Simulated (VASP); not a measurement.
# Rhodium: structure and properties in VASP, part 3 of 6

Wanted: the relaxed cell of Rhodium and its properties. Left out of this account: at least 1 further run (phonons: it ended without a result to show). The start is a cell from a database of measured crystal structures.

VASP 6.6.1; r2SCAN with rVV10; plane waves and PAW (Rh_pv).

Still holding for the runs below: This run has no spin polarisation. Its electron count is odd, so without a moment it is a metal by construction.

So far. Step 3 (Relaxing cell and atoms (r2SCAN + rVV10)): It ends with forces that vanish by symmetry and a pressure of -0.02 GPa. The volume lies -1.1 % from that of the database's start, part of which can be the thermal and zero-point expansion of its experiment. Step 4 (Second relaxation): It ends with forces that vanish by symmetry and a pressure of -0.10 GPa. The volume moved by under 0.01 %: the run met its threshold at the first step.

## 5. Density, ELF and potential (r2SCAN + rVV10)

The relaxed cell gets a fresh self-consistent run, on a basis set for its own volume, to fix the density and to check the remaining stress.

Contents of INCAR:

```
SYSTEM = Rh
PREC = Accurate
ENCUT = 400
EDIFF = 1E-06
NELM = 100
ISMEAR = 1
SIGMA = 0.2
LREAL = .FALSE.
ALGO = Normal
METAGGA = R2SCAN
LUSE_VDW = .TRUE.
IVDW_NL = 2
BPARAM = 11.95
CPARAM = 0.0093
LASPH = .TRUE.
NBANDS = 13
LORBIT = 11
LWAVE = .FALSE.
LCHARG = .TRUE.
ISIF = 2
LELF = .TRUE.
LVHAR = .TRUE.
```

Contents of POSCAR:

```
Rh
1.0
    0.0000000000      1.8944608082      1.8944608082
    1.8944608082      0.0000000000      1.8944608082
    1.8944608082      1.8944608082      0.0000000000
Rh
1
Direct
    0.0000000000      0.0000000000      0.0000000000
```

Contents of KPOINTS:

```
Automatic mesh
0
Gamma
12 12 12
0 0 0
```

The projector-augmented-wave data sets are Rh_pv (PBE family, release 64).

On the command line:

```bash
> mpirun -np 2 vasp_std
```

Log:

```text
[banner, memory and clock lines left out]
running    2 mpi-ranks, on    1 nodes
 distrk:  each k-point on    2 cores,    1 groups
 distr:  one band on    1 cores,    2 groups

 POSCAR found type information on POSCAR Rh
 POSCAR found :  1 types and       1 ions
 [... a notice as in an earlier step ...]

 [... a notice as in an earlier step ...]

 LDA part: xc-table for (None), standard interpolation
|                                                                             |
|           W    W    AA    RRRRR   N    N  II  N    N   GGGG   !!!           |
|           W    W   A  A   R    R  NN   N  II  NN   N  G    G  !!!           |
|           W    W  A    A  R    R  N N  N  II  N N  N  G       !!!           |
|           W WW W  AAAAAA  RRRRR   N  N N  II  N  N N  G  GGG   !            |
|           WW  WW  A    A  R   R   N   NN  II  N   NN  G    G                |
|           W    W  A    A  R    R  N    N  II  N    N   GGGG   !!!           |
|                                                                             |
|     The number of bands has been changed from the values supplied in [...]  |
|     The orbitals not found in the WAVECAR file will be initialized with     |
|     random numbers, which is usually adequate. For correlated               |
|     calculations, however, you should redo the groundstate calculation.     |
|     I found NBANDS = 13. Now, NBANDS = 14.                                  |
|                                                                             |

 POSCAR, INCAR and KPOINTS ok, starting setup
 FFT: planning ... GRIDC
 FFT: planning ... GRID_SOFT
 FFT: planning ... GRID
 WAVECAR not read
 entering main loop
       N       E                     dE             d eps       ncg     rms          rms(c)
Total rVV10 correction in eV:      0.3174007    15.8182988
DAV:   1     0.848709791662E+02    0.84871E+02   -0.76787E+03  2046   0.964E+02
DAV:   2    -0.274749985782E+02   -0.11235E+03   -0.10763E+03  2274   0.311E+02
DAV:   3    -0.288602037529E+02   -0.13852E+01   -0.13839E+01  2334   0.389E+01
DAV:   4    -0.288653106412E+02   -0.51069E-02   -0.51068E-02  2280   0.241E+00
DAV:   5    -0.288653518845E+02   -0.41243E-04   -0.41243E-04  2250   0.191E-01    0.133E+01
Total rVV10 correction in eV:      0.2959585    15.8182996
DAV:   6    -0.238400265704E+02    0.50253E+01   -0.38602E+00  2034   0.273E+01    0.256E+00
Total rVV10 correction in eV:      0.2970917    15.8182997
DAV:   7    -0.238429720309E+02   -0.29455E-02   -0.51909E-02  2130   0.317E+00    0.174E+00
Total rVV10 correction in eV:      0.2948828    15.8182997
DAV:   8    -0.238410487260E+02    0.19233E-02   -0.36359E-03  2244   0.733E-01    0.352E-01
Total rVV10 correction in eV:      0.2940756    15.8182997
DAV:   9    -0.238411387007E+02   -0.89975E-04   -0.60625E-04  2196   0.286E-01    0.269E-02
Total rVV10 correction in eV:      0.2939415    15.8182997
DAV:  10    -0.238411770338E+02   -0.38333E-04   -0.10549E-04  2190   0.124E-01    0.349E-02
Total rVV10 correction in eV:      0.2940294    15.8182997
DAV:  11    -0.238411660529E+02    0.10981E-04   -0.96242E-06  2070   0.424E-02    0.109E-03
Total rVV10 correction in eV:      0.2940374    15.8182997
DAV:  12    -0.238411660181E+02    0.34770E-07   -0.20861E-07  1098   0.558E-03
Total rVV10 correction in eV:      0.2940328    15.8182997
Total rVV10 correction in eV:      0.2940348    15.8182997
   1 F= -.23841166E+02 E0= -.23842229E+02  d E =0.318852E-02
```

Wall time 18 s (2 MPI ranks of Intel Xeon 6975P-C (Granite Rapids), shared host); peak memory 0.27 GiB; 35 s of CPU time.

OUTCAR, selected parts (step 5):

```text
   k-points           NKPTS =     72   k-points in BZ     NKDIM =     72   number of bands    NBANDS=     14

   NELECT =      15.0000    total number of electrons

 E-fermi :  11.9437

 k-point     1 :       0.0000    0.0000    0.0000
  band No.  band energies     occupation
    ...
      5       8.6832      2.00000
      6       8.6832      2.00000
      7       8.6832      2.00000
      8      10.8251      2.00000
      9      10.8251      2.00000
     10      28.6160      0.00000
     11      29.2426      0.00000
     12      34.4280      0.00000
     13      34.4280      0.00000
     14      34.4281      0.00000

  Total       -0.0089660     -0.0089660     -0.0089660     -0.0000000      0.0000000      0.0000000
  in kB       -1.0563896     -1.0563896     -1.0563896     -0.0000000      0.0000000      0.0000000
  external PRESSURE =      -1.0563896 kB  Pullay stress =       0.0000000 kB

  FREE ENERGIE OF THE ION-ELECTRON SYSTEM (eV)
  ---------------------------------------------------
  free  energy   TOTEN  =       -23.8411660181 eV

  energy  without entropy=      -23.8443545353  energy(sigma->0) =      -23.84222886

[... 10 parts as in an earlier step ...]

[... 7 further parts left out ...]
```

This step gave:

```
SCF cycles : 12
bands      : 14
pressure   : -0.1056 GPa
```

Valence electrons inside each PAW sphere by angular momentum. Sphere charges, by row:

| atom | s (e) | p (e) | d (e) | tot (e) |
| --- | --- | --- | --- | --- |
| Rh1 | 0.435 | 6.311 | 7.087 | 13.83 |

ELF in the ac plane of the conventional cell at fractional y = 0.000, with atoms of Rh within 0.2 Å of it. It is the smooth field of the valence electrons, not physical close to the nuclei.

Ten even steps from '_' (0.02) to '@' (0.41), each cell a mean:
```
..++@@%%++==========**@@%%::
##@@@@**++++======++++##@@%%
@@%%##****++++++++++****##@@
****++******%%%%##******++**
====++++##@@@@@@@@%%**++++==
======**%%@@++--**@@##++====
--====**@@##..__--@@%%++====
======**@@%%::..++@@%%++====
====++++##@@%%##@@@@**++++==
++++++****##@@@@%%##****++++
%%##******++******++******%%
@@@@%%**++++======++++##@@@@
--**@@##++==========**%%@@++
__--@@%%++====--====**@@##..
```
Columns run along a (3.8 Å), rows up along c (3.8 Å), edges of the conventional cell, whose origin can differ from the input's. Atoms in or near the plane, at fractional coordinates: Rh at (0.00, 0.00), Rh at (0.50, 0.50).

Valence density in the ac plane of the conventional cell at fractional y = 0.000, with atoms of Rh within 0.2 Å of it. It is the smooth field of the valence electrons, not physical close to the nuclei.

Ten even steps from '_' (0.2 e/Å³) to '@' (9.4 e/Å³), each cell a mean:
```
@@##==..______________::++%%
**==::________________..--++
::..____________________..::
____________....____________
__________::====--..________
________..==##%%**--________
________::**@@@@%%==..______
________::++%%@@##==..______
________..--++**==::________
__________..::::..__________
..________________________..
==--..__________________::==
%%**--________________..==##
@@%%==..______________::**@@
```
Columns run along a (3.8 Å), rows up along c (3.8 Å), edges of the conventional cell, whose origin can differ from the input's. Atoms in or near the plane, at fractional coordinates: Rh at (0.00, 0.00), Rh at (0.50, 0.50).

Electrostatic potential energy in the ac plane of the conventional cell at fractional y = 0.000, with atoms of Rh within 0.2 Å of it. With pseudopotentials it is smooth inside the atoms' cores, unlike the true potential.

Values in eV, 14 rows by 14 columns, each cell a mean:
```
-69 -63 -47 -22  -3   1   3   3   2   1  -8 -33 -55 -67
-58 -51 -35 -13  -1   1   1   1   1   0  -4 -22 -42 -55
-36 -29 -17  -4  -1  -1  -3  -3  -2  -1  -2  -9 -22 -33
-10  -7  -3  -2  -4 -13 -22 -24 -19  -9  -2  -2  -4  -8
  0   0   0  -3 -17 -35 -47 -50 -43 -28  -9  -1   0   1
  2   2   0  -7 -29 -51 -63 -66 -59 -43 -19  -2   1   2
  3   2   0 -10 -36 -58 -69 -70 -66 -50 -24  -3   1   3
  3   2   1  -8 -33 -55 -67 -69 -63 -47 -22  -3   1   3
  1   1   0  -4 -22 -42 -55 -58 -51 -35 -13  -1   1   1
 -3  -2  -1  -2  -9 -22 -33 -36 -29 -17  -4  -1  -1  -3
-24 -19  -9  -2  -2  -4  -8 -10  -7  -3  -2  -4 -13 -22
-50 -43 -28  -9  -1   0   1   0   0   0  -3 -17 -35 -47
-66 -59 -43 -19  -2   1   2   2   2   0  -7 -29 -51 -63
-70 -66 -50 -24  -3   1   3   3   2   0 -10 -36 -58 -69
```
Columns run along a (3.8 Å; values clipped at the 3rd and 97th percentile), rows up along c (3.8 Å), edges of the conventional cell, whose origin can differ from the input's. Atoms in or near the plane, at fractional coordinates: Rh at (0.00, 0.00), Rh at (0.50, 0.50).

In this run the pressure is -0.11 GPa, small enough to go on; single stress components reach 0.11 GPa.

## 6. Band structure (r2SCAN + rVV10)

The mesh alone shows little of the dispersion and can miss band extrema, so KPOINTS_OPT adds a path through the symmetry points after the self-consistent cycle.

INCAR, as its differences from that of step 5:

```diff
@@ -15,8 +15,6 @@
 LASPH = .TRUE.
-NBANDS = 13
+NBANDS = 18
 LORBIT = 11
 LWAVE = .FALSE.
-LCHARG = .TRUE.
-ISIF = 2
-LELF = .TRUE.
-LVHAR = .TRUE.
+LCHARG = .FALSE.
+KPAR = 2
```

POSCAR is that of step 5.

KPOINTS is that of step 5.

Contents of KPOINTS_OPT:

```
Line mode
16
Line-mode
Reciprocal
  0.00000000   0.00000000   0.00000000 GAMMA
  0.50000000   0.00000000   0.50000000 X

  0.50000000   0.00000000   0.50000000 X
  0.50000000   0.25000000   0.75000000 W

  0.50000000   0.25000000   0.75000000 W
  0.37500000   0.37500000   0.75000000 K

  0.37500000   0.37500000   0.75000000 K
  0.00000000   0.00000000   0.00000000 GAMMA

  0.00000000   0.00000000   0.00000000 GAMMA
  0.50000000   0.50000000   0.50000000 L

  0.50000000   0.50000000   0.50000000 L
  0.62500000   0.25000000   0.62500000 U

  0.62500000   0.25000000   0.62500000 U
  0.50000000   0.25000000   0.75000000 W

  0.50000000   0.25000000   0.75000000 W
  0.50000000   0.50000000   0.50000000 L

  0.50000000   0.50000000   0.50000000 L
  0.37500000   0.37500000   0.75000000 K

  0.62500000   0.25000000   0.62500000 U
  0.50000000   0.00000000   0.50000000 X
```

On the command line:

```bash
> mpirun -np 2 vasp_std
```

Log:

```text
[... set-up lines as in an earlier step ...]
 entering main loop
       N       E                     dE             d eps       ncg     rms          rms(c)
Total rVV10 correction in eV:      0.3174007    15.8182988
Total rVV10 correction in eV:      0.3174007    15.8182988
DAV:   1     0.945991457081E+02    0.94599E+02   -0.68688E+03  2696   0.746E+02
DAV:   2    -0.266165194590E+02   -0.12122E+03   -0.11471E+03  2774   0.267E+02
DAV:   3    -0.288581969266E+02   -0.22417E+01   -0.22298E+01  3012   0.391E+01
DAV:   4    -0.288653168061E+02   -0.71199E-02   -0.71195E-02  2822   0.224E+00
DAV:   5    -0.288653520727E+02   -0.35267E-04   -0.35266E-04  2828   0.141E-01    0.133E+01
Total rVV10 correction in eV:      0.2959585    15.8182996
Total rVV10 correction in eV:      0.2959585    15.8182996
DAV:   6    -0.238394776826E+02    0.50259E+01   -0.25806E+00  2638   0.212E+01    0.255E+00
Total rVV10 correction in eV:      0.2971180    15.8182997
Total rVV10 correction in eV:      0.2971180    15.8182997
DAV:   7    -0.238431432056E+02   -0.36655E-02   -0.42765E-02  2750   0.250E+00    0.174E+00
Total rVV10 correction in eV:      0.2948884    15.8182997
Total rVV10 correction in eV:      0.2948884    15.8182997
DAV:   8    -0.238410367617E+02    0.21064E-02   -0.30916E-03  2778   0.552E-01    0.357E-01
Total rVV10 correction in eV:      0.2940819    15.8182997
Total rVV10 correction in eV:      0.2940819    15.8182997
DAV:   9    -0.238411389845E+02   -0.10222E-03   -0.48318E-04  2838   0.219E-01    0.274E-02
Total rVV10 correction in eV:      0.2939443    15.8182997
Total rVV10 correction in eV:      0.2939443    15.8182997
DAV:  10    -0.238411767952E+02   -0.37811E-04   -0.80842E-05  2806   0.974E-02    0.344E-02
Total rVV10 correction in eV:      0.2940290    15.8182997
Total rVV10 correction in eV:      0.2940290    15.8182997
DAV:  11    -0.238411660650E+02    0.10730E-04   -0.69025E-06  2702   0.321E-02    0.106E-03
Total rVV10 correction in eV:      0.2940372    15.8182997
Total rVV10 correction in eV:      0.2940372    15.8182997
DAV:  12    -0.238411660081E+02    0.56896E-07   -0.15285E-07  1508   0.429E-03
Total rVV10 correction in eV:      0.2940330    15.8182997
Total rVV10 correction in eV:      0.2940330    15.8182997
Total rVV10 correction in eV:      0.2940347    15.8182997
Total rVV10 correction in eV:      0.2940347    15.8182997
   1 F= -.23841166E+02 E0= -.23842229E+02  d E =0.318849E-02
 Start KPOINTS_OPT (optional k-point list driver)
k-point batch [1-72\160]
       N       E                     dE             ncg
DAV:   1    -0.160169236354E+04   -0.36081E+05     2640
DAV:   2    -0.103137585888E+05   -0.87121E+04     2876
DAV:   3    -0.104639364266E+05   -0.15018E+03     2936
DAV:   4    -0.104644380208E+05   -0.50159E+00     2912
DAV:   5    -0.104644410439E+05   -0.30231E-02     2838
DAV:   6    -0.104644410728E+05   -0.28880E-04     2972
DAV:   7    -0.104644410731E+05   -0.29294E-06     2164
[...]
k-point batch [145-160\160]
       N       E                     dE             ncg
DAV:   1     0.378076562408E+05   -0.11778E+05      576
DAV:   2     0.359011101350E+05   -0.19065E+04      646
DAV:   3     0.358696534099E+05   -0.31457E+02      674
DAV:   4     0.358695628299E+05   -0.90580E-01      648
DAV:   5     0.358695623767E+05   -0.45321E-03      688
DAV:   6     0.358695623733E+05   -0.34288E-05      670
DAV:   7     0.358695623733E+05   -0.27474E-07      544
```

Elapsed: 37 s, on 2 MPI ranks; peak memory 0.31 GiB; 72 s of CPU time.

Parts of OUTCAR (step 6):

```text
   k-points           NKPTS =     72   k-points in BZ     NKDIM =     72   number of bands    NBANDS=     18

   NELECT =      15.0000    total number of electrons

 E-fermi :  11.9437

 k-point     1 :       0.0000    0.0000    0.0000
  band No.  band energies     occupation
    ...
      5       8.6832      2.00000
      6       8.6832      2.00000
      7       8.6832      2.00000
      8      10.8251      2.00000
      9      10.8251      2.00000
     10      28.6160      0.00000
     11      29.2426      0.00000
     12      34.4280      0.00000
     13      34.4280      0.00000
     14      34.4281      0.00000
    ...

  Total       -0.0087520     -0.0087520     -0.0087520      0.0000000      0.0000000      0.0000000
  in kB       -1.0311747     -1.0311747     -1.0311747      0.0000000      0.0000000      0.0000000
  external PRESSURE =      -1.0311747 kB  Pullay stress =       0.0000000 kB

 POSITION                                       TOTAL-FORCE (eV/Angst)
 -----------------------------------------------------------------------------------
      0.00000      0.00000      0.00000         0.000000     -0.000000      0.000000
 -----------------------------------------------------------------------------------
    total drift:                                0.000000     -0.000000      0.000000

  FREE ENERGIE OF THE ION-ELECTRON SYSTEM (eV)
  ---------------------------------------------------
  free  energy   TOTEN  =       -23.8411660081 eV

  energy  without entropy=      -23.8443544950  energy(sigma->0) =      -23.84222884

[... 10 parts as in an earlier step ...]

[... 6 further parts left out ...]
```

Spin-orbit coupling is off here; it would split degenerate levels.

Numbers from this step:

```
bands    : 18
pressure : -0.1031 GPa
```

The electronic bands at the labelled points (eV, zero at the Fermi level; # counts the bands kept in this run, so #1 is VASP's band 4):

```
          point     #1     #2     #3     #4     #5     #6
              Γ  -8.32  -3.26  -3.26  -3.26  -1.12  -1.12
0.47 of the way  -6.02  -4.81  -2.16  -1.75  -1.75  -0.44
              X  -6.70  -6.31   0.50   1.04   1.04   3.45
0.47 of the way  -6.19  -5.80  -1.22  -0.21   1.04   6.10
              W  -5.33  -4.03  -4.03  -1.34   1.04  10.14
0.53 of the way  -5.58  -4.90  -2.80  -1.03   0.73   8.70
              K  -5.85  -5.05  -2.18  -0.80   0.39   8.29
0.53 of the way  -5.65  -4.20  -3.01  -2.13  -2.03   0.49
              Γ  -8.32  -3.26  -3.26  -3.26  -1.12  -1.12
0.53 of the way  -6.37  -3.19  -2.93  -2.93  -0.81  -0.81
              L  -6.47  -3.38  -3.38   0.57   0.57   0.84
0.53 of the way  -5.54  -4.19  -2.55  -2.36   0.38   5.29
              U  -5.85  -5.05  -2.18  -0.80   0.39   8.29
0.53 of the way  -5.52  -4.84  -2.94  -1.08   0.80   8.83
              W  -5.33  -4.03  -4.03  -1.34   1.04  10.14
0.47 of the way  -5.16  -4.52  -2.96  -2.03   0.37   6.09
              L  -6.47  -3.38  -3.38   0.57   0.57   0.84
0.53 of the way  -5.54  -4.19  -2.55  -2.36   0.38   5.29
              K  -5.85  -5.05  -2.18  -0.80   0.39   8.29
      jump to U  -5.85  -5.05  -2.18  -0.80   0.39   8.29
0.47 of the way  -6.39  -5.95  -0.55   0.03   0.85   5.50
              X  -6.70  -6.31   0.50   1.04   1.04   3.45
```

The electronic bands as a text plot (rows in eV, shown from -8.0 to 8.0 only):

```
    7.7 |           *    *                          *
    7.0 |                                                   * *
    6.3 |                 *                  *
    5.7 |          *                                 *
    5.0 |                                   *              *   *
    4.3 |         *        *
    3.7 |        *                                    *   *     *
    3.0 |                   *              *
    2.3 |       *                                      * *
    1.7 |
    1.0 |       ********     *            *      ***    *      **
    0.3 |      ****     **              *********   *************
   -0.3 |   ***    *      *   **       **                     **
   -1.0 |*** **    ******* **   *******    *  ****     * *   *
   -1.7 | ** *            ** ****            *    *** *   * * *
   -2.3 |   *       *   *   ****       *    * ***    *     * *
   -3.0 |***           * **  ************  * *        ** ** *
   -3.7 | **         **    **  **  ***   ***     * ** *****
   -4.3 |   *        **  ** ***             **   *** *     **
   -5.0 |    *      *  ** ** *                *** ***        *
   -5.7 |    ***   *******                  ******   **    ****
   -6.3 |   *  *****          *       ******           ****   ***
   -7.0 |        *             *     *                          *
   -7.7 | **                    *   *
         Γ       X    W  K        Γ      L     U  W     L   K|U X
```

There is no gap at this level.

(Continued in part 4 of 6.)

[Lines on the potential files, build, host, timing and source positions are cut from VASP's logs without a mark.]

[Logs are printed without paths, hosts, clocks, repeated set-up lines and the standing remarks that a program may print on its own settings, such as how far it seeks lower states.]

[Hosts, paths, dates, database ids (printed as entryN), source tags and the programs' standing remarks are cut or masked in the printed files.]

[In band tables of VASP the shares of atoms and orbitals are scaled to a sum of 1 inside the atoms' spheres.]
